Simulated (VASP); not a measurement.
# Si2Ni: input slips in a phonon run and what they do, part 3 of 3

Some phonon runs on Si2Ni get a fault in the input on purpose. Which of them show, and how? The starting structure is a measured crystal structure from the Crystallography Open Database.

VASP 6.6.1.

Results so far: reference T2g 321.3 cm⁻¹; finite displacements, else as the reference T2g 322.5 cm⁻¹; a cutoff far too low T2g 330.1 cm⁻¹; a loose electronic threshold T2g 321.2 cm⁻¹; a k mesh far too coarse T2g 430.4 cm⁻¹.

## (8) Modes with spin polarisation switched off

Level of this step: LDA, no spin polarisation; plane waves and PAW (Ni, Si) (VASP).

A slip made on purpose: spin polarisation switched off. Against step 2 the input has no ISPIN, no MAGMOM and another starting structure (also changed: NBANDS and LMAXMIX). The cell comes from a relaxation at this level, not shown (38.29 Å³).

Input file INCAR:

```
SYSTEM = Si2Ni
PREC = Accurate
ENCUT = 450
EDIFF = 1E-08
NELM = 100
ISMEAR = 0
SIGMA = 0.05
LREAL = .FALSE.
ALGO = Normal
GGA = CA
NBANDS = 15
LASPH = .TRUE.
LORBIT = 11
LWAVE = .FALSE.
LCHARG = .FALSE.
KPAR = 8
IBRION = 8
ISIF = 2
```

Input file POSCAR:

```
Si2Ni
1.0
    0.0000000000      2.6751553940      2.6751553940
    2.6751553940      0.0000000000      2.6751553940
    2.6751553940      2.6751553940      0.0000000000
Ni Si
1 2
Direct
    0.0000000000      0.0000000000      0.0000000000
    0.7500000000      0.7500000000      0.7500000000
    0.2500000000      0.2500000000      0.2500000000
```

Input file KPOINTS:

```
Automatic mesh
0
Gamma
12 12 12
0 0 0
```

Potentials, in the order of the species: Ni and Si (LDA family, release 64).

The run is started by

```console
> mpirun -np 8 vasp_std
```

What it wrote:

```text
[... set-up lines as in an earlier step ...]
 entering main loop
       N       E                     dE             d eps       ncg     rms          rms(c)
DAV:   1     0.593912547673E+02    0.59391E+02   -0.71771E+03  2184   0.111E+03
DAV:   2    -0.186011661286E+02   -0.77992E+02   -0.71432E+02  2349   0.213E+02
DAV:   3    -0.219145259074E+02   -0.33134E+01   -0.32296E+01  2874   0.482E+01
DAV:   4    -0.219711754821E+02   -0.56650E-01   -0.56594E-01  2476   0.616E+00
[...]
DAV:  14    -0.198979766868E+02   -0.20531E-06   -0.17996E-06  2419   0.929E-03    0.271E-03
DAV:  15    -0.198979766023E+02    0.84499E-07   -0.10951E-07  3192   0.726E-03    0.874E-04
DAV:  16    -0.198979765980E+02    0.43294E-08   -0.24687E-08  1865   0.129E-03
   1 F= -.19897977E+02 E0= -.19897239E+02  d E =-.147467E-02
 Linear response reoptimize wavefunctions to high precision
DAV:   1    -0.198979765982E+02   -0.14870E-09   -0.15450E-09  2180   0.391E-04
DAV:   2    -0.198979765982E+02   -0.22737E-11   -0.83650E-11  1297   0.998E-05
 Linear response DOF=           2
 Linear response progress:
[...]
RMM:  12    -0.189761144512E+00    0.74193E-07    0.41163E-10  8881   0.217E-05    0.165E-06
RMM:  13    -0.189761163254E+00   -0.18742E-07   -0.39207E-10  8714   0.128E-05    0.468E-07
RMM:  14    -0.189761163982E+00   -0.72807E-09   -0.56001E-10  6548   0.101E-05    0.179E-07
 first order change of Fermi-energy  -0.29665E-03
 force on displaced ion       1 direction 1 : -10.406   0.000   0.000
 Linear response progress:
  Degree of freedom:   2/  2
       N       E                     dE             d eps       ncg     rms          rms(c)
RMM:   1    -0.207920675748E-01   -0.20792E-01    0.28519E-02 20759   0.126E+00
RMM:   2    -0.181023149155E-01    0.26898E-02   -0.11480E-03 12648   0.548E-01    0.100E-01
RMM:   3    -0.182972570882E-01   -0.19494E-03   -0.46515E-04 14106   0.157E-01    0.527E-02
RMM:   4    -0.184742904469E-01   -0.17703E-03   -0.81749E-05 13214   0.627E-02    0.896E-03
[...]
RMM:  10    -0.184557113356E-01   -0.79550E-07    0.97444E-09 15132   0.157E-04    0.166E-05
RMM:  11    -0.184557307775E-01   -0.19442E-07    0.52291E-09 15439   0.463E-05    0.691E-06
RMM:  12    -0.184557225631E-01    0.82144E-08   -0.18139E-10 15431   0.155E-05    0.240E-06
 first order change of Fermi-energy  -0.64956E-05
 force on displaced ion       2 direction 1 :  -7.933  -0.000  -0.000
 Linear response finished
```

Wall time 34 s (8 MPI ranks of Intel Xeon 6975P-C (Granite Rapids), shared host); peak memory 3.2 GiB; 4.4 min of CPU time.

From OUTCAR (step 8):

```text
  Total       -0.0044430     -0.0044430     -0.0044430      0.0000000     -0.0000000     -0.0000000
  in kB       -0.1859122     -0.1859122     -0.1859122      0.0000000     -0.0000000     -0.0000000
  external PRESSURE =      -0.1859122 kB  Pullay stress =       0.0000000 kB

 POSITION                                       TOTAL-FORCE (eV/Angst)
 -----------------------------------------------------------------------------------
      0.00000      0.00000      0.00000         0.000000     -0.000000      0.000000
      4.01273      4.01273      4.01273        -0.000000     -0.000000     -0.000000
      1.33758      1.33758      1.33758         0.000000      0.000000      0.000000
 -----------------------------------------------------------------------------------
    total drift:                               -0.000000     -0.000000      0.000000

[... 2 further parts left out ...]
```

With spin polarisation switched off the modes are T2g 321.2, T1u 314.1 cm⁻¹; the largest shift is -0.1 cm⁻¹, in T2g, from the reference.

## (9) Comparison

| run | ended | T2g | T1u | method | core minutes |
| --- | --- | --- | --- | --- | --- |
| reference | converged | 321.3 | 314.2 | perturbation theory | 9.07 |
| finite displacements, else as the reference | converged | 322.5 | 314.3 | finite displacements | 6.27 |
| a cutoff far too low | converged | 330.1 | 330.9 | perturbation theory | 1.57 |
| perturbation theory asked for with a meta-GGA | stopped by VASP | - | - | perturbation theory | 5.6 |
| a loose electronic threshold | converged | 321.2 | 321.4 | finite displacements | 4.13 |
| a k mesh far too coarse | converged | 430.4 | 362.8 | perturbation theory | 1.04 |
| spin polarisation switched off | converged | 321.2 | 314.1 | perturbation theory | 4.53 |

Modes are in cm⁻¹, degenerate ones as one, matched between runs by symmetry and order. A number in brackets counts the listed modes of one symmetry from the lowest. The symmetry labels come from an automatic analysis and can be wrong where levels nearly coincide. Core minutes are wall time times ranks of the run shown, on a shared host.

## (10) Results

| Item | Value |
| --- | --- |
| T2g, reference | 321.3 cm⁻¹ |
| T1u, reference | 314.2 cm⁻¹ |
| T2g, finite displacements, else as the reference | 322.5 cm⁻¹ |
| T1u, finite displacements, else as the reference | 314.3 cm⁻¹ |
| T2g, a cutoff far too low | 330.1 cm⁻¹ |
| T1u, a cutoff far too low | 330.9 cm⁻¹ |
| T2g, a loose electronic threshold | 321.2 cm⁻¹ |
| T1u, a loose electronic threshold | 321.4 cm⁻¹ |
| T2g, a k mesh far too coarse | 430.4 cm⁻¹ |
| T1u, a k mesh far too coarse | 362.8 cm⁻¹ |
| T2g, spin polarisation switched off | 321.2 cm⁻¹ |
| T1u, spin polarisation switched off | 314.1 cm⁻¹ |
| run with perturbation theory asked for with a meta-GGA | stopped by VASP |

What this shows: VASP stopped by itself in the run with perturbation theory asked for with a meta-GGA. Finished, but with signs in the output that stand out against the reference: a cutoff far too low, with modes off by up to +17 cm⁻¹, in T1u (signs: a pressure of -205.8 GPa on the undisplaced cell); a loose electronic threshold, with modes off by up to +7.1 cm⁻¹, in T1u (signs: a pressure of 0.5 GPa on the undisplaced cell and a translation at -8 cm⁻¹ instead of zero); a k mesh far too coarse, with modes off by up to +109 cm⁻¹, in T2g (signs: a pressure of 2.8 GPa on the undisplaced cell). Little came of spin polarisation switched off in this material. Runs with finite displacements are held against the sound run of that kind. Further runs on this material are not shown.

## Rerun: too coarse a k mesh for the modes

This part doesn't show the input or log of the run discussed here.

The reference modes, of the phonon run of Si2Ni at LDA with a 12×12×12 mesh, ENCUT = 450, SIGMA = 0.05, EDIFF = 1e-08, a volume of 12.76 Å³ an atom and MAGMOM = 0 0 0, come from a 12×12×12 mesh. Force constants can need a much denser mesh than the energy does, above all for a soft mode, which is a small difference of large terms, or where a displacement moves states near the Fermi level. VASP doesn't warn of that.

Below, "first run" is the phonon run of Si2Ni at LDA with a 12×12×12 mesh, ENCUT = 450, SIGMA = 0.05, EDIFF = 1e-08, a volume of 12.76 Å³ an atom and MAGMOM = 0 0 0, whose input and log are not printed here. The reruns have denser meshes. Changes from the first run's INCAR to the rerun's:

```diff
-KPAR = 8
```

The rerun's KPOINTS:

```
Automatic mesh
0
Gamma
36 36 36
0 0 0
```

KPAR sets how the ranks divide the work, and VASP may round the number of bands up to suit it. The runs side by side (optical modes are numbered from each first run's own lowest and followed by their patterns; imaginary ones are negative):

| run | k mesh | optical mode 1 (cm⁻¹) | optical mode 4 (cm⁻¹) | wall time |
| --- | --- | --- | --- | --- |
| first run | 12×12×12 | 314.2 | 321.3 | 68 s on 8 ranks |
| the same again | 12×12×12 | 314.2 | 321.2 | 64 s on 8 ranks |
| test | 16×16×16 | 315.8 | 334.2 | 3.8 min on 4 ranks |
| test | 20×20×20 | 315.0 | 328.4 | 9 min on 4 ranks |
| test | 24×24×24 | 315.4 | 333.2 | 11 min on 8 ranks |
| test | 30×30×30 | 315.1 | 340.6 | 10 min on 16 ranks |
| rerun | 36×36×36 | 315.4 | 332.3 | 22 min on 8 ranks |

The series hasn't fully settled: over its last three rows optical mode 4 still varies by 8.3 cm⁻¹, so the rerun is uncertain by about that much. The first run was on 8 MPI ranks of Intel Xeon 6975P-C (Granite Rapids), shared host. The later ones used another build of VASP 6.6.1, on AMD EPYC (Zen 3, Zen 4 and Zen 5) in virtual machines on shared hosts, so their times compare only roughly.

Optical mode 4 goes from 321.3 to 332.3 cm⁻¹ (+3.4 %). The rerun is the best estimate, in place of the reference's values. Runs above that weren't repeated still carry their own mesh's error, and shouldn't be taken as converged.

[Lines on the potential files, build, host, timing and source positions are cut from VASP's logs without a mark.]

[Logs are printed without paths, hosts, clocks, repeated set-up lines and the standing remarks that a program may print on its own settings, such as how far it seeks lower states.]

[Hosts, paths, dates, database ids (printed as entryN), source tags and the programs' standing remarks are cut or masked in the printed files.]
